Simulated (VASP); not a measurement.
# MgSc2C2 (P4/mmm) in VASP: further runs

Runs on MgSc2C2. Level: PBE. Tasks: single point.

Everything below comes from runs of VASP 6.6.1. Logs are shortened: lines on timing, memory, paths and dates and some standing lists are left out, and cuts for length are marked.

### Step 1. The cell of the first run

It takes space group P4/mmm (No. 123, tetragonal). Conventional cell: a = 4.602 Å, b = 4.602 Å, c = 4.372 Å, α = 90.00°, β = 90.00°, γ = 90.00°. Within 3.0 Å of Mg (site symmetry 4/mmm) lie 4 C at 2.30 Å. Sc (site symmetry mmm) has 2 C at 2.19 Å within 2.9 Å. Within 2.9 Å of C (site symmetry mmm) lie 2 Sc at 2.19 Å and 2 Mg at 2.30 Å.

The cell was built from a structure type or drawn by symmetry, and may not be a known phase.

### Step 2. Single point, PBE

Contents of INCAR:

```
  PREC = Accurate
  ENCUT = 600
  EDIFF = 1E-6
  ISMEAR = 0
  SIGMA = 0.1
  LREAL = False
  LASPH = True
  NELM = 120
  ALGO = Normal
  ISIF = 2
  LWAVE = False
  LCHARG = False
  GGA = PE
  NBANDS = 28
  GGA_COMPAT = False
```

Contents of KPOINTS:

```
regular mesh
0
Gamma
  4 4 4
```

Contents of POSCAR:

```
MgSc2C2
1.0
    4.6019101570      0.0000000000      0.0000000000
    0.0000000000      4.6019101570      0.0000000000
    0.0000000000      0.0000000000      4.3720963225
Mg Sc C
1 2 2
Direct
    0.0000000000      0.0000000000      0.5000000000
    0.0000000000      0.5000000000      0.0000000000
    0.5000000000      0.0000000000      0.0000000000
    0.0000000000      0.5000000000      0.5000000000
    0.5000000000      0.0000000000      0.5000000000
```

Potentials or basis: VASP PAW PBE potentials, release 64 (Mg_sv, Sc_sv, C).

Started as:

```console
cat potpaw_PBE.64/Mg_sv/POTCAR potpaw_PBE.64/Sc_sv/POTCAR potpaw_PBE.64/C/POTCAR > POTCAR
mpirun -np 1 vasp_std > vasp.out
```

OUTCAR:

```text
PREC = Accurate
   ENCUT = 600
   EDIFF = 1E-6
   ISMEAR = 0
   LREAL = False
   LASPH = True
   NELM = 120
   ISIF = 2
   GGA = PE

 ion  position               nearest neighbor table
   1  0.000  0.000  0.500-
   2  0.000  0.500  0.000-   4 2.19   4 2.19   3 3.25   3 3.25   3 3.25   3 3.25
   3  0.500  0.000  0.000-   5 2.19   5 2.19   2 3.25   2 3.25   2 3.25   2 3.25
   4  0.000  0.500  0.500-   2 2.19   2 2.19
   5  0.500  0.000  0.500-   3 2.19   3 2.19

  LATTYP: Found a simple tetragonal cell.
 ALAT       =     4.6019101570
 C/A-ratio  =     0.9500612079

  Lattice vectors:

 A1 = (   4.6019101570,   0.0000000000,   0.0000000000)
 A2 = (   0.0000000000,   4.6019101570,   0.0000000000)
 A3 = (   0.0000000000,   0.0000000000,   4.3720963225)

Analysis of symmetry for initial positions (statically):
=====================================================================
 Subroutine PRICEL returns:
 Original cell was already a primitive cell.

 Routine SETGRP: Setting up the symmetry group for a
 simple tetragonal supercell.

 Subroutine GETGRP returns: Found 16 space group operations
 (whereof 16 operations were pure point group operations)
 out of a pool of 16 trial point group operations.

The static configuration has the point symmetry D_4h.

Analysis of symmetry for dynamics (positions and initial velocities):
=====================================================================
 Subroutine PRICEL returns:
 Original cell was already a primitive cell.

 Routine SETGRP: Setting up the symmetry group for a
 simple tetragonal supercell.

 Subroutine GETGRP returns: Found 16 space group operations
 (whereof 16 operations were pure point group operations)
 out of a pool of 16 trial point group operations.

The dynamic configuration has the point symmetry D_4h.

 Subroutine INISYM returns: Found 16 space group operations
 (whereof 16 operations are pure point group operations),
 and found     1 'primitive' translations

----------------------------------------------------------------------------------------

                                     Primitive cell

  volume of cell :      92.5904

  direct lattice vectors                    reciprocal lattice vectors
     4.601910157  0.000000000  0.000000000     0.217301070  0.000000000  0.000000000
     0.000000000  4.601910157  0.000000000     0.000000000  0.217301070  0.000000000
     0.000000000  0.000000000  4.372096323     0.000000000  0.000000000  0.228723232

  length of vectors
     4.601910157  4.601910157  4.372096323     0.217301070  0.217301070  0.228723232

  position of ions in fractional coordinates (direct lattice)
     0.000000000  0.000000000  0.500000000
     0.000000000  0.500000000  0.000000000
     0.500000000  0.000000000  0.000000000
     0.000000000  0.500000000  0.500000000
     0.500000000  0.000000000  0.500000000

  ion indices of the primitive-cell ions
   primitive index   ion index
                 1           1
                 2           2
                 3           3
                 4           4
                 5           5

----------------------------------------------------------------------------------------

 KPOINTS: regular mesh

Automatic generation of k-mesh.
 Grid dimensions read from file:
 generate k-points for:    4    4    4

 Generating k-lattice:

  Cartesian coordinates                     Fractional coordinates (reciprocal lattice)
     0.054325267  0.000000000  0.000000000     0.250000000  0.000000000  0.000000000
     0.000000000  0.054325267  0.000000000     0.000000000  0.250000000  0.000000000
     0.000000000  0.000000000  0.057180808     0.000000000  0.000000000  0.250000000

  Length of vectors
     0.054325267  0.054325267  0.057180808

  Shift w.r.t. Gamma in fractional coordinates (k-lattice)
     0.000000000  0.000000000  0.000000000

 Subroutine IBZKPT returns following result:
 ===========================================

 Found     18 irreducible k-points:

 Following reciprocal coordinates:
            Coordinates               Weight
  0.000000  0.000000  0.000000      1.000000
  0.250000  0.000000  0.000000      4.000000
  0.500000  0.000000  0.000000      2.000000
  0.250000  0.250000  0.000000      4.000000
  0.500000  0.250000  0.000000      4.000000
  0.500000  0.500000  0.000000      1.000000
[... 10 lines left out ...]
  0.500000  0.250000  0.500000      4.000000
  0.500000  0.500000  0.500000      1.000000
   k-points           NKPTS =     18   k-points in BZ     NKDIM =     18   number of bands    NBANDS=     28
   number of dos      NEDOS =    301   number of ions     NIONS =      5
   total plane-waves  NPLWV =  57600
   dimension x,y,z NGX =    40 NGY =   40 NGZ =   36
   dimension x,y,z NGXF=    80 NGYF=   80 NGZF=   72
   ions per type =               1   2   2
   NGX,Y,Z   is equivalent  to a cutoff of  14.45, 14.45, 13.69 a.u.
   NGXF,Y,Z  is equivalent  to a cutoff of  28.90, 28.90, 27.38 a.u.
 SYSTEM =  unknown system
   PREC   = accura    normal or accurate (medium, high low for compatibility)
   ISTART =      0    job   : 0-new  1-cont  2-samecut
   ICHARG =      2    charge: 1-file 2-atom 10-const
   ISPIN  =      1    spin polarized calculation?
   LNONCOLLINEAR =      F non collinear calculations
   LSORBIT =      F    spin-orbit coupling
   LASPH  =      T    aspherical Exc in radial PAW
   ENCUT  =  600.0 eV  44.10 Ry    6.64 a.u.   9.19  9.19  8.73*2*pi/ulx,y,z
   NELM   =    120;   NELMIN=  2; NELMDL= -5     # of ELM steps
   EDIFF  = 0.1E-05   stopping-criterion for ELM
   LREAL  =      F    real-space projection
   EDIFFG = 0.1E-04   stopping-criterion for IOM
   NSW    =      0    number of steps for IOM
   IBRION =     -1    ionic relax: 0-MD 1-quasi-New 2-CG
   NFREE  =      0    steps in history (QN), initial steepest desc. (CG)
   ISIF   =      2    stress and relaxation
   ISYM   =      2    0-nonsym 1-usesym 2-fastsym
   POTIM  = 0.5000    time-step for ionic-motion
   TEBEG  =    0.0;   TEEND  =   0.0 temperature during run
   PSTRESS=    0.0 pullay stress
   NELECT =      40.0000    total number of electrons
   NUPDOWN=      -1.0000    fix difference up-down
   EMIN   =  10.00;   EMAX   =-10.00  energy-range for DOS
   EFERMI =   0.00;   METHOD = LEGACY
   ISMEAR =     0;   SIGMA  =   0.10  broadening in eV -4-tet -1-fermi 0-gaus
   EFERMI_NEDOS =   21; number of points for ismear=-14 and -15
   IALGO  =     38    algorithm
   IMIX   =      4    mixing-type and parameters
     AMIX     =   0.40;   BMIX     =  1.00
     AMIX_MAG =   1.60;   BMIX_MAG =  1.00
  volume/ion in A,a.u.               =      18.52       124.97
  Fermi-wavevector in a.u.,A,eV,Ry     =   1.237579  2.338685 20.838698  1.531601
  Thomas-Fermi vector in A             =   2.372140
   LORBIT       =      0    0 simple, 1 ext, 2 COOP (PROOUT), +10 PAW based schemes
   GGA     = PE    functional components
   LHFCALC =     F    Hartree Fock is set to
   AEXX    =    0.0000 exact exchange contribution
   IVDW    =     0    specifies the selected vdW correction
   LEPSILON=     F    determine dielectric tensor
   LRPA    =     F    only Hartree local field effects (RPA)
 non-spin polarized calculation
 Gauss-broadening in eV      SIGMA  =   0.10
  energy-cutoff  :      600.00
  volume of cell :       92.59
 maximum number of plane-waves:      3108
 NGX is ok and might be reduce to    40
   NGX = 19   NGY = 19   NGZ = 17

 number of electron      39.9999978 magnetization

 Free energy of the ion-electron system (eV)
  ---------------------------------------------------
  ext. energy  EPLUGINS =         0.00000000
  ---------------------------------------------------
  free energy    TOTEN  =       -27.34169512 eV

  energy without entropy =      -27.30202219  energy(sigma->0) =      -27.32185865

 E-fermi :   2.6473     XC(G=0):  -9.5452

 val. band max:        2.6079254989   @ k =   0.5000   0.0000   0.2500
 cond. band min:       2.6549728697   @ k =   0.5000   0.2500   0.2500
 fundamental gap:      0.0470473708
 Fermi energy:         2.6472849908

 k-point     1 :       0.0000    0.0000    0.0000
  band No.  band energies     occupation
      1     -71.6239      2.00000
      2     -46.5511      2.00000
      3     -46.5093      2.00000
      4     -38.4467      2.00000
      5     -38.3615      2.00000
      6     -38.3615      2.00000
[... 20 lines left out ...]
     27       5.6402      0.00000
     28       6.0148      0.00000

 k-point     2 :       0.2500    0.0000    0.0000
  band No.  band energies     occupation
      1     -71.6239      2.00000
      2     -46.5449      2.00000
      3     -46.5153      2.00000
      4     -38.4467      2.00000
      5     -38.3615      2.00000
      6     -38.3615      2.00000
[... 20 lines left out ...]
     27       5.3981      0.00000
     28       5.6109      0.00000

 k-point     3 :       0.5000    0.0000    0.0000
  band No.  band energies     occupation
      1     -71.6239      2.00000
      2     -46.5301      2.00000
      3     -46.5301      2.00000
      4     -38.4467      2.00000
      5     -38.3616      2.00000
      6     -38.3615      2.00000
[... 20 lines left out ...]
     27       4.7962      0.00000
     28       5.0027      0.00000

 k-point     4 :       0.2500    0.2500    0.0000
  band No.  band energies     occupation
      1     -71.6239      2.00000
      2     -46.5405      2.00000
      3     -46.5196      2.00000
      4     -38.4466      2.00000
      5     -38.3615      2.00000
      6     -38.3615      2.00000
[... 20 lines left out ...]
     27       5.0261      0.00000
     28       5.4704      0.00000

 k-point     5 :       0.5000    0.2500    0.0000
  band No.  band energies     occupation
      1     -71.6238      2.00000
      2     -46.5300      2.00000
      3     -46.5300      2.00000
      4     -38.4466      2.00000
      5     -38.3616      2.00000
      6     -38.3615      2.00000
[... 20 lines left out ...]
     27       5.4728      0.00000
     28       5.5255      0.00000

 k-point     6 :       0.5000    0.5000    0.0000
  band No.  band energies     occupation
      1     -71.6239      2.00000
      2     -46.5299      2.00000
      3     -46.5299      2.00000
      4     -38.4466      2.00000
      5     -38.3616      2.00000
      6     -38.3616      2.00000
[... 277 lines left out ...]
      5     -38.3617      2.00000
      6     -38.3615      2.00000
[... 20 lines left out ...]
     27       6.8613      0.00000
     28       7.0008      0.00000

 k-point    16 :       0.2500    0.2500    0.5000
  band No.  band energies     occupation
      1     -71.6238      2.00000
      2     -46.5402      2.00000
      3     -46.5194      2.00000
      4     -38.4470      2.00000
      5     -38.3616      2.00000
      6     -38.3615      2.00000
[... 20 lines left out ...]
     27       6.5882      0.00000
     28       7.1002      0.00000

 k-point    17 :       0.5000    0.2500    0.5000
  band No.  band energies     occupation
      1     -71.6239      2.00000
      2     -46.5297      2.00000
      3     -46.5297      2.00000
      4     -38.4470      2.00000
      5     -38.3617      2.00000
      6     -38.3615      2.00000
[... 20 lines left out ...]
     27       6.5271      0.00000
     28       6.8761      0.00000

 k-point    18 :       0.5000    0.5000    0.5000
  band No.  band energies     occupation
      1     -71.6238      2.00000
      2     -46.5296      2.00000
      3     -46.5296      2.00000
      4     -38.4471      2.00000
      5     -38.3616      2.00000
      6     -38.3616      2.00000
[... 20 lines left out ...]
     27       6.3643      0.00000
     28       6.7341      0.00000

------------------------ aborting loop because EDIFF is reached ----------------------------------------

  FORCE on cell =-STRESS in cart. coord.  units (eV):
  Direction    XX          YY          ZZ          XY          YZ          ZX
  --------------------------------------------------------------------------------------
  -------------------------------------------------------------------------------------
  Total        0.0842526      0.0842526      0.2190676      0.0000000      0.0000000      0.0000000
  in kB        1.4579011      1.4579011      3.7907295      0.0000000      0.0000000      0.0000000
  external PRESSURE =       2.2355105 kB  Pullay stress =       0.0000000 kB

 VOLUME and BASIS-vectors are now :
 -----------------------------------------------------------------------------
  energy-cutoff  :      600.00
  volume of cell :       92.59
      direct lattice vectors                 reciprocal lattice vectors
     4.601910157  0.000000000  0.000000000     0.217301070  0.000000000  0.000000000
     0.000000000  4.601910157  0.000000000     0.000000000  0.217301070  0.000000000
     0.000000000  0.000000000  4.372096323     0.000000000  0.000000000  0.228723232

 POSITION                                       TOTAL-FORCE (eV/Angst)
 -----------------------------------------------------------------------------------
      0.00000      0.00000      2.18605         0.000000      0.000000      0.000000
      0.00000      2.30096      0.00000         0.000000      0.000000      0.000000
      2.30096      0.00000      0.00000         0.000000      0.000000      0.000000
      0.00000      2.30096      2.18605         0.000000      0.000000      0.000000
      2.30096      0.00000      2.18605         0.000000      0.000000      0.000000
 -----------------------------------------------------------------------------------
    total drift:                               -0.000000     -0.000000      0.000000

  FREE ENERGIE OF THE ION-ELECTRON SYSTEM (eV)
  ---------------------------------------------------
  free  energy   TOTEN  =       -27.3416951207 eV

  energy  without entropy=      -27.3020221852  energy(sigma->0) =      -27.32185865
```

It took 71 s on 1 thread of Intel Xeon Platinum 8259CL at 2.50GHz (Skylake/Cascade Lake), shared host; peak memory 0.25 GiB.

What came out:

- Free energy: -27.3417 eV
- Pressure: 0.2 GPa
- Band gap on the k mesh: zero (bands 20 and 21 overlap by 1.12 eV)

Stress tensor (GPa, compression positive):
```
0.15 0.00 0.00
0.00 0.15 0.00
0.00 0.00 0.38
```

Caveat: the cutoff is under 1.25 times the usual one of these potentials, so pressure, stress and relaxed cells hold a basis-set (Pulay) error.

### Step 3. Single point, PBE

This run uses another cell than the first one, of 18.56 Å³/atom.

Contents of INCAR:

```
SYSTEM = MgSc2C2
PREC = Accurate ; ENCUT = 600
EDIFF = 1E-6 ; ISMEAR = 0
SIGMA = 0.1 ; LREAL = .FALSE.
LASPH = .TRUE. ; NELM = 120
ALGO = Normal ; ISIF = 2
LWAVE = .FALSE. ; LCHARG = .FALSE.
GGA = PE ; NBANDS = 28
GGA_COMPAT = .FALSE.
```

Contents of KPOINTS:

```
Automatic mesh
0
G
  8 8 8
  0 0 0
```

POSCAR, as its differences from that of step 2:

```diff
@@ -2,5 +2,5 @@
 1.0
-    4.6019101570      0.0000000000      0.0000000000
-    0.0000000000      4.6019101570      0.0000000000
-    0.0000000000      0.0000000000      4.3720963225
+    4.6051389474      0.0000000000      0.0000000000
+    0.0000000000      4.6051389474      0.0000000000
+    0.0000000000      0.0000000000      4.3760489824
 Mg Sc C
```

Potentials or basis: VASP PAW PBE potentials, release 64 (Mg_sv, Sc_sv, C).

Started as:

```console
cat potpaw_PBE.64/Mg_sv/POTCAR potpaw_PBE.64/Sc_sv/POTCAR potpaw_PBE.64/C/POTCAR > POTCAR
mpirun -np 1 vasp_std > vasp.out
```

It took 3.5 min on 1 thread of AMD EPYC 7R13 (Zen 3), shared host; peak memory 0.35 GiB.

The run converged. Its results:

| Item | Value |
| --- | --- |
| Free energy | -27.3491 eV |
| Pressure | 0.1 GPa |
| Band gap on the k mesh | zero (bands 20 and 21 overlap by 1.11 eV) |

Stress tensor (GPa, compression positive):
```
-0.06  0.00  0.00
 0.00 -0.06  0.00
 0.00  0.00  0.40
```

Levels at points of the mesh, in eV from the Fermi level:
| k point | band 16 | band 17 | band 18 | band 19 | band 20 | band 21 | band 22 | band 23 | band 24 | band 25 |
| --- | --- | --- | --- | --- | --- | --- | --- | --- | --- | --- |
| (0.00, 0.00, 0.00) | -1.94 | -1.94 | -0.87 | -0.67 | 0.37 | 0.85 | 1.23 | 1.23 | 1.46 | 1.46 |
| (0.50, 0.00, 0.00) | -1.43 | -1.32 | -0.38 | -0.33 | -0.13 | 0.77 | 1.61 | 1.92 | 2.01 | 2.05 |
| (0.50, 0.50, 0.00) | -2.33 | 0.10 | 0.10 | 0.14 | 0.14 | 0.37 | 0.83 | 1.20 | 2.06 | 2.28 |
| (0.00, 0.00, 0.50) | -2.58 | -2.58 | -1.90 | -1.22 | -0.39 | 0.22 | 0.22 | 0.48 | 3.40 | 3.84 |
| (0.50, 0.00, 0.50) | -2.61 | -2.33 | -1.93 | -1.03 | -0.88 | -0.74 | -0.01 | 1.34 | 1.48 | 2.08 |
| (0.50, 0.50, 0.50) | -2.70 | -2.49 | -2.49 | -0.13 | -0.05 | 0.25 | 0.25 | 0.90 | 1.49 | 2.33 |

Caveat: the cutoff is under 1.25 times the usual one of these potentials, so pressure, stress and relaxed cells hold a basis-set (Pulay) error.

The «fundamental gap» in VASP's log is the distance between the sampled levels on either side of the Fermi energy, which even a metal has on a finite mesh.

Follow-up:

There is a fault in the input of one of the VASP runs behind these results (MgSc2C2, PBE, 4×4×4 mesh, Mg_sv Sc_sv). ENCUT = 600 eV leaves little margin over the default cutoff (ENMAX) of the Mg_sv potential. An incomplete basis shows most in the stress, where it acts as a false pressure (Pulay stress), and so also in a relaxed cell. The usual choice for stresses is about 1.3 times the largest ENMAX.

The run was repeated with this line in the INCAR, and nothing else changed:

```
ENCUT = 650
```

|  | first run | second run |
| --- | --- | --- |
| pressure (GPa) | 0.22 | 0.14 |

Here the changes are small in absolute terms, which could only be known by checking.

Both runs used VASP 6.6.1, the later one in a build with local bug fixes that don't change this comparison. The second took 61 s on one core of an Intel Xeon Platinum 8259CL, on a shared host.
